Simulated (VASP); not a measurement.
# Mesh, vacuum, cutoff and functional for V(111), part 6 of 6

How far does the level below the vacuum of V(111) depend on the numerical settings, and how far on the functional?

VASP 6.6.1, plane waves and PAW; the level of theory is named at each step.

So far, highest filled level below the vacuum (eV): step 2 (the base run, PBE) 3.74; step 12 (a lower cutoff, ENCUT 280, PBE) 3.74; step 13 (another smearing width, SIGMA 0.02, PBE) 3.76; step 14 (another smearing width, SIGMA 0.4, PBE) 3.68; step 16 (another level, functional LDA, disp none) 3.91.

### Step 19. Another level, functional optB88-vdW, disp nonlocal

This step: optB88-vdW, spin-polarised from a ferromagnetic start; plane waves and PAW (V) (VASP 6.6.1).

File INCAR:

```
SYSTEM = V
PREC = Normal
ENCUT = 350
EDIFF = 1E-06
NELM = 120
ISMEAR = 1
SIGMA = 0.1
LREAL = .FALSE.
ALGO = Normal
GGA = BO
AGGAC = 0
LUSE_VDW = .TRUE.
PARAM1 = 0.1833333333
PARAM2 = 0.22
LASPH = .TRUE.
NBANDS = 44
ISPIN = 2
MAGMOM = 2 2 2 2 2 2 2 2 2 2 2
LMAXMIX = 4
LORBIT = 11
LWAVE = .FALSE.
LCHARG = .FALSE.
KPAR = 4
IDIPOL = 3
LDIPOL = .TRUE.
DIPOL = 0.5 0.5 0.5
LVHAR = .TRUE.
LVACPOTAV = .TRUE.
```

File POSCAR:

```
V
1.0
    4.2709249584      0.0000000000      0.0000000000
    2.1354624792      3.6987295116      0.0000000000
    0.0000000000      0.0000000000     26.7179890648
V
11
Direct
    0.6666666667      0.6666666667      0.3368516986
    0.0000000000      0.0000000000      0.3694813589
    0.3333333333      0.3333333333      0.4021110192
    0.6666666667      0.6666666667      0.4347406794
    0.0000000000      0.0000000000      0.4673703397
    0.3333333333      0.3333333333      0.5000000000
    0.6666666667      0.6666666667      0.5326296603
    0.0000000000      0.0000000000      0.5652593206
    0.3333333333      0.3333333333      0.5978889808
    0.6666666667      0.6666666667      0.6305186411
    0.0000000000      0.0000000000      0.6631483014
```

File KPOINTS:

```
Automatic mesh
0
Gamma
9 9 1
0 0 0
```

PAW data sets: V (PBE family, release 64).

Command:

```
$ mpirun -np 4 vasp_std
```

The log of the run:

```text
[banner, memory and clock lines left out]
running    4 mpi-ranks, on    1 nodes
[...]
|                                                                             |
|               ----> ADVICE to this user running VASP <----                  |
|                                                                             |
|     You have switched on vdW-DFT.                                           |
|     This routine was written and supplied by Jiri Klimes. We recommend      |
|     that you carefully read and cite the following publications:            |
|       J. Klimes, D.R. Bowler, A. Michelides                                 |
|          J. Phys.: Cond Matt. 22 022201 (2010)                              |
|       J. Klimes, D.R. Bowler, A. Michelides                                 |
|          Phys. Rev. B. 83, 195131 (2011)                                    |
|     and references therein.                                                 |
|                                                                             |

 [... a notice as in an earlier step ...]

 LDA part: xc-table for (Slater+PW92), standard interpolation
 POSCAR, INCAR and KPOINTS ok, starting setup
[...]
entering main loop
       N       E                     dE             d eps       ncg     rms          rms(c)
DAV:   1     0.388398488413E+03    0.38840E+03   -0.14449E+04  2112   0.834E+02
DAV:   2    -0.255706771640E+02   -0.41397E+03   -0.38477E+03  2112   0.243E+02
DAV:   3    -0.782178508046E+02   -0.52647E+02   -0.48313E+02  3392   0.104E+02
DAV:   4    -0.824294633371E+02   -0.42116E+01   -0.40353E+01  3356   0.403E+01
[...]
DAV:  56    -0.671901226587E+02    0.12218E-05   -0.23622E-06  1784   0.488E-03    0.125E-04
DAV:  57    -0.671901214479E+02    0.12108E-05   -0.16670E-06  1700   0.421E-03    0.103E-04
DAV:  58    -0.671901212277E+02    0.22015E-06   -0.16499E-06  1712   0.415E-03
 [... a notice as in an earlier step ...]

   1 F= -.67190121E+02 E0= -.67189880E+02  d E =-.724701E-03  mag=     3.9522
```

It took 7.2 min on 4 MPI ranks of AMD EPYC 7R13 (Zen 3), shared host; peak memory 2.6 GiB.

Parts of OUTCAR (step 19):

```text
  Total      -12.8618961    -12.8618961    -12.2406137     -0.0000000      0.0000000      0.0000000
  in kB      -48.8244431    -48.8244431    -46.4660219     -0.0000000      0.0000000      0.0000000
  external PRESSURE =     -48.0383027 kB  Pullay stress =       0.0000000 kB

 POSITION                                       TOTAL-FORCE (eV/Angst)
 -----------------------------------------------------------------------------------
      4.27092      2.46582      9.00000        -0.000000     -0.000000      1.121005
      0.00000      0.00000      9.87180         0.000000     -0.000000      0.882583
      2.13546      1.23291     10.74360        -0.000000     -0.000000     -0.368088
      4.27092      2.46582     11.61540        -0.000000     -0.000000     -0.394943
      0.00000      0.00000     12.48720         0.000000     -0.000000     -0.236198
      2.13546      1.23291     13.35899         0.000000     -0.000000      0.000000
      4.27092      2.46582     14.23079        -0.000000      0.000000      0.236198
      0.00000      0.00000     15.10259         0.000000      0.000000      0.394943
      2.13546      1.23291     15.97439        -0.000000      0.000000      0.368088
      4.27092      2.46582     16.84619        -0.000000     -0.000000     -0.882583
      0.00000      0.00000     17.71799         0.000000      0.000000     -1.121005
 -----------------------------------------------------------------------------------
    total drift:                               -0.000016     -0.000009     -0.000075

  FREE ENERGIE OF THE ION-ELECTRON SYSTEM (eV)
  ---------------------------------------------------
  free  energy   TOTEN  =       -67.1901212277 eV

  energy  without entropy=      -67.1893965264  energy(sigma->0) =      -67.18987966

 magnetization (x)
# of ion       s       p       d       tot
------------------------------------------
    1        0.040   0.043   1.978   2.061
    2        0.007   0.047   0.058   0.112
    3       -0.019  -0.039  -0.519  -0.577
    4        0.003   0.012   0.187   0.203
    5        0.004   0.007   0.029   0.040
    6       -0.003  -0.007  -0.067  -0.077
    7        0.004   0.007   0.029   0.040
    8        0.003   0.012   0.187   0.203
    9       -0.019  -0.039  -0.519  -0.577
   10        0.007   0.047   0.058   0.112
   11        0.040   0.043   1.978   2.061
--------------------------------------------------
tot          0.068   0.133   3.400   3.601

[... 2 parts as in an earlier step ...]

[... 1 further part left out ...]
[key lines of the parts left out:]
E-fermi :  -0.3145
```

Against the base run its depth below the vacuum changes by +0.25 eV.

### Step 20. Another level, functional r2SCAN, disp none

This step: r2SCAN, spin-polarised from a ferromagnetic start; plane waves and PAW (V) (VASP 6.6.1).

Edit INCAR of step 19 so:

```diff
@@ -9,7 +9,3 @@
 ALGO = Normal
-GGA = BO
-AGGAC = 0
-LUSE_VDW = .TRUE.
-PARAM1 = 0.1833333333
-PARAM2 = 0.22
+METAGGA = R2SCAN
 LASPH = .TRUE.
```

POSCAR is that of step 19.

KPOINTS is that of step 19.

Command:

```
$ mpirun -np 4 vasp_std
```

The log of the run:

```text
[banner, memory and clock lines left out]
running    4 mpi-ranks, on    1 nodes
[...]
[... a notice as in an earlier step ...]

 LDA part: xc-table for (None), standard interpolation
 POSCAR, INCAR and KPOINTS ok, starting setup
[...]
entering main loop
       N       E                     dE             d eps       ncg     rms          rms(c)
DAV:   1     0.319922365740E+03    0.31992E+03   -0.14584E+04  2112   0.846E+02
DAV:   2    -0.109422222971E+03   -0.42934E+03   -0.39853E+03  2112   0.250E+02
DAV:   3    -0.166158747160E+03   -0.56737E+02   -0.51942E+02  3360   0.110E+02
DAV:   4    -0.170637834140E+03   -0.44791E+01   -0.42845E+01  3276   0.433E+01
[...]
DAV:   8    -0.152921655451E+03   -0.21133E+02   -0.20374E+02  4004   0.962E+01    0.356E+01
DAV:   9    -0.144127144391E+03    0.87945E+01   -0.11741E+02  3752   0.913E+01    0.148E+01
DAV:  10    -0.144209842305E+03   -0.82698E-01   -0.20187E+01  3592   0.347E+01    0.135E+01
[... 100 further cycles ...]
DAV: 111    -0.146734771111E+03   -0.35377E+01   -0.79673E+00  2884   0.997E+00    0.206E+00
DAV: 112    -0.146291811303E+03    0.44296E+00   -0.36903E+00  2600   0.832E+00    0.156E+00
DAV: 113    -0.146109979247E+03    0.18183E+00   -0.28864E-01  2788   0.215E+00    0.156E+00
DAV: 114    -0.145981413475E+03    0.12857E+00   -0.98950E-02  3236   0.183E+00    0.143E+00
[...]
DAV: 118    -0.145792187487E+03   -0.17261E-01   -0.19113E-02  3040   0.114E+00    0.136E+00
DAV: 119    -0.145824899969E+03   -0.32712E-01   -0.51328E-03  2564   0.510E-01    0.138E+00
DAV: 120    -0.145924582509E+03   -0.99683E-01   -0.29704E-02  2752   0.981E-01
 [... a notice as in an earlier step ...]

|                                                                             |
|           W    W    AA    RRRRR   N    N  II  N    N   GGGG   !!!           |
|           W    W   A  A   R    R  NN   N  II  NN   N  G    G  !!!           |
|           W    W  A    A  R    R  N N  N  II  N N  N  G       !!!           |
|           W WW W  AAAAAA  RRRRR   N  N N  II  N  N N  G  GGG   !            |
|           WW  WW  A    A  R   R   N   NN  II  N   NN  G    G                |
|           W    W  A    A  R    R  N    N  II  N    N   GGGG   !!!           |
|                                                                             |
|     The electronic self-consistency was not achieved in the given           |
|     number of steps (NELM). The forces and other quantities evaluated       |
|     might not be reliable so examine the results carefully. If you find     |
|     spurious results, we suggest increasing NELM, if you were close to      |
|     convergence or switching to a different ALGO or adjusting the           |
|     density mixing parameters otherwise.                                    |
|                                                                             |

   1 F= -.14592458E+03 E0= -.14592452E+03  d E =-.187682E-03  mag=     9.5396
```

Run time: 17 min. Hardware: 4 MPI ranks; peak memory 1.5 GiB.

Parts of OUTCAR (step 20):

```text
 dipolmoment           0.000000      0.000000     -0.000001 electrons x Angstroem

 spin component 1
 k-point     1 :       0.0000    0.0000    0.0000
  band No.  band energies     occupation
    ...
     27      -0.5129      1.00000
     28      -0.5129      1.00000
     29      -0.3453      1.00000
     30       0.0967      1.00000
     31       0.0967      1.00000
     32       0.5149      0.21983
     33       0.5150      0.21969
     34       1.1309     -0.00000
     35       1.1309     -0.00000
     36       1.1486     -0.00000
    ...

 k-point     2 :       0.1111   -0.0000    0.0000
  band No.  band energies     occupation
    ...
     27      -0.4305      1.00000
     28      -0.3008      1.00000
     29      -0.1768      1.00000
     30       0.0857      1.00000
     31       0.1811      1.00010
     32       0.4947      0.37272
     33       0.6210     -0.03120
     34       1.0878     -0.00000
     35       1.1157     -0.00000
     36       1.1341     -0.00000
    ...

  Total       -8.9852720     -8.9852720     -8.7065677      0.0000000      0.0000000     -0.0000000
  in kB      -34.1085714    -34.1085714    -33.0505952      0.0000000      0.0000000     -0.0000000
  external PRESSURE =     -33.7559127 kB  Pullay stress =       0.0000000 kB

 POSITION                                       TOTAL-FORCE (eV/Angst)
 -----------------------------------------------------------------------------------
      4.27092      2.46582      9.00000        -0.000000      0.000000      0.882537
      0.00000      0.00000      9.87180        -0.000000     -0.000000      1.383583
      2.13546      1.23291     10.74360        -0.000000     -0.000000      0.351943
      4.27092      2.46582     11.61540        -0.000000     -0.000000     -0.351808
      0.00000      0.00000     12.48720         0.000000     -0.000000     -0.043331
      2.13546      1.23291     13.35899        -0.000000      0.000000     -0.000000
      4.27092      2.46582     14.23079         0.000000      0.000000      0.043331
      0.00000      0.00000     15.10259         0.000000     -0.000000      0.351808
      2.13546      1.23291     15.97439         0.000000      0.000000     -0.351943
      4.27092      2.46582     16.84619        -0.000000      0.000000     -1.383583
      0.00000      0.00000     17.71799         0.000000     -0.000000     -0.882537
 -----------------------------------------------------------------------------------
    total drift:                               -0.000015     -0.000009      0.000222

  FREE ENERGIE OF THE ION-ELECTRON SYSTEM (eV)
  ---------------------------------------------------
  free  energy   TOTEN  =      -145.9245825088 eV

  energy  without entropy=     -145.9243948263  energy(sigma->0) =     -145.92451995

 vacuum level on the upper side and lower side of the slab         3.443         3.443

 magnetization (x)
# of ion       s       p       d       tot
------------------------------------------
    1        0.169   0.160   2.712   3.041
    2        0.040   0.164   0.314   0.517
    3       -0.017  -0.005  -0.499  -0.521
    4        0.005  -0.025   0.279   0.259
    5       -0.005   0.021  -0.341  -0.325
    6        0.032   0.075   1.218   1.325
    7       -0.005   0.021  -0.341  -0.325
    8        0.005  -0.025   0.279   0.259
    9       -0.017  -0.005  -0.499  -0.521
   10        0.040   0.164   0.314   0.517
   11        0.169   0.160   2.712   3.041
--------------------------------------------------
tot          0.416   0.705   6.146   7.267

[... 9 parts as in an earlier step ...]

[... 15 further parts left out ...]
[key lines of the parts left out:]
E-fermi :   0.4795
```

The electronic loop did not meet EDIFF within NELM cycles, so this run is left out of the comparison.

### Step 21. All runs together

This step: slab, study of settings, base PBE; plane waves and PAW (VASP 6.6.1).

No new run; the numbers come from the runs before.

This step gave:

```
highest filled level below the vacuum : 3.743 eV
```

Energies of other functionals are not comparable and are left out. All runs:

| change from the base run | level below the vacuum (eV) | shift (eV) | energy change (meV/atom) | core seconds |
| --- | --- | --- | --- | --- |
| base | 3.743 | 0 | 0 | 712.4 |
| mesh 3 x 3 | 3.754 | 0.011 | -6 | 232 |
| mesh 6 x 6 | 3.749 | 0.006 | -0.3 | 488 |
| mesh 12 x 12 | 3.744 | 0.002 | -0.2 | 1616 |
| vacuum 5 A | - | - | -11.3 | 244 |
| vacuum 8 A | - | - | -0.3 | 324 |
| vacuum 24 A | 3.744 | 0.001 | 0 | 1004 |
| cutoff 210 eV | 3.737 | -0.006 | -4.7 | 360 |
| cutoff 280 eV | 3.744 | 0.001 | -1.2 | 544 |
| smearing 0.02 eV | 3.756 | 0.013 | 0.1 | 772.4 |
| smearing 0.4 eV | 3.684 | -0.059 | 1 | 704.4 |
| LDA | 3.909 | 0.166 | - | 604 |
| PBEsol | 3.805 | 0.062 | - | 784.4 |
| RPBE | 3.623 | -0.12 | - | 800.4 |
| optB88-vdW | 3.995 | 0.253 | - | 1724 |

### Step 22. Summary of results

| Quantity | Value |
| --- | --- |
| highest filled level below the vacuum | 3.74 eV |

The base run puts the highest filled level 3.74 eV below the vacuum at the upper face. The meshes tried shift it by about 0.01 eV or less. The vacuum widths shift it by about 0.01 eV or less. The lower cutoffs shift it by about 0.01 eV or less. Among the smearing widths the largest shift is -0.06 eV (smearing 0.4 eV, at 0.99 times the cost). With vacuum 5 A and vacuum 8 A the program printed no vacuum level, so no level is given there, and the line on vacuum widths holds for the others alone. The functionals span 0.37 eV, from RPBE to optB88-vdW. The program warns that it found no field-free region at its default tolerance, also in runs whose level could not be checked against a flat part of the potential; that adds doubt to those levels. The thickness of the slab was not varied, and the small cell can't reconstruct. Costs come from a shared host, and the base run also writes a finer density of states, so small ratios mean little. All runs hold the atoms as cut and share one family of PAW data sets, so relaxation and each functional's own lattice are left out. LASPH is on in the runs with optB88-vdW and r2SCAN and off in those with LDA, PBE, PBEsol and RPBE, so these rows differ in more than the functional.

### Getting the failed run to converge

The single point in step 20 didn't reach self-consistency in the 120 steps that NELM allowed. Late in its longest cycle it stood at:

```text
DAV: 118    -0.145792187487E+03   -0.17261E-01   -0.19113E-02  3040   0.114E+00    0.136E+00
DAV: 119    -0.145824899969E+03   -0.32712E-01   -0.51328E-03  2564   0.510E-01    0.138E+00
DAV: 120    -0.145924582509E+03   -0.99683E-01   -0.29704E-02  2752   0.981E-01
```

VASP says so:

```text
 -----------------------------------------------------------------------------
|                                                                             |
|           W    W    AA    RRRRR   N    N  II  N    N   GGGG   !!!           |
|           W    W   A  A   R    R  NN   N  II  NN   N  G    G  !!!           |
|           W    W  A    A  R    R  N N  N  II  N N  N  G       !!!           |
|           W WW W  AAAAAA  RRRRR   N  N N  II  N  N N  G  GGG   !            |
|           WW  WW  A    A  R   R   N   NN  II  N   NN  G    G                |
|           W    W  A    A  R    R  N    N  II  N    N   GGGG   !!!           |
|                                                                             |
|     The electronic self-consistency was not achieved in the given           |
|     number of steps (NELM). The forces and other quantities evaluated       |
|     might not be reliable so examine the results carefully. If you find     |
|     spurious results, we suggest increasing NELM, if you were close to      |
|     convergence or switching to a different ALGO or adjusting the           |
|     density mixing parameters otherwise.                                    |
|                                                                             |
 -----------------------------------------------------------------------------
```

The first run and the new tries:

| run | outcome | wall time |
| --- | --- | --- |
| first run | not converged after 120 cycles | 17 min |
| the same settings | not converged after 120 cycles | 10 min |
| more electronic steps | not converged after 400 cycles | 33 min |
| gentler mixing of the density and more electronic steps | not converged after 400 cycles | 36 min |
| direct minimisation of the orbitals in place of density mixing and more electronic steps | converged after 119 cycles | 14 min |

The first run was on 4 MPI ranks of AMD EPYC 7R13 (Zen 3), shared host. The new runs used another build of VASP 6.6.1, on 8 MPI ranks of AMD EPYC (Zen 3) in a virtual machine, shared host. The input that worked differs from the first in these lines:

```diff
-NELM = 120
+NELM = 400
-ALGO = Normal
+ALGO = All
+ISEARCH = 1
```

Started by `mpirun -np 8 vasp_std`, it ends with:

```text
CGA: 117    -0.149562068438E+03   -0.16040E-05   -0.16062E-05   528   0.354E-04   0.111E-06
 gam= 2.954 g(H,U,f)=  0.845E-05 0.234E-04 0.354E-05 ort(H,U,f) = 0.386E-05-0.499E-05 0.123E-05
 gam= 2.954 trial= 0.202  step=  0.0853 mean=  0.2015
CGA: 118    -0.149562070041E+03   -0.16036E-05   -0.15251E-05   528   0.490E-05  -0.743E-06
 gam= 0.138 g(H,U,f)=  0.314E-05 0.164E-05 0.121E-06 ort(H,U,f) =-0.316E-05 0.123E-05 0.119E-05
 gam= 0.138 trial= 0.190  step=  0.1084 mean=  0.1899
CGA: 119    -0.149562070292E+03   -0.25081E-06   -0.25989E-06   528   0.662E-05   0.819E-07
 gam= 1.352 g(H,U,f)=  0.301E-05 0.327E-05 0.342E-06 ort(H,U,f) = 0.170E-05-0.116E-05-0.462E-06
 gam= 1.352 trial= 0.182  step=  0.2313 mean=  0.1817
 final diagonalization occupied
```

Among its results: energy -149.5621 eV; no gap; moment of the cell 4.389 μB. The atoms that started with a large moment end with +2.70, +0.11, -1.61, +0.93, +0.42, -1.26, +0.42, +0.93, -1.61, +0.11 and +2.70 μB. That isn't the magnetic order that the run started from, so these results don't belong to that order. A cycle that is hard to converge can have several self-consistent states close together, and this doesn't show that it found the lowest.

[Lines on the potential files, build, host, timing and source positions are cut from VASP's logs without a mark.]

[Logs are printed without paths, hosts, clocks, repeated set-up lines and the standing remarks that a program may print on its own settings, such as how far it seeks lower states.]

[Hosts, paths, dates, database ids (printed as entryN), source tags and the programs' standing remarks are cut or masked in the printed files.]

[In band tables of VASP the shares of atoms and orbitals are scaled to a sum of 1 inside the atoms' spheres.]

[Runs that stopped without an error message from VASP are left out.]
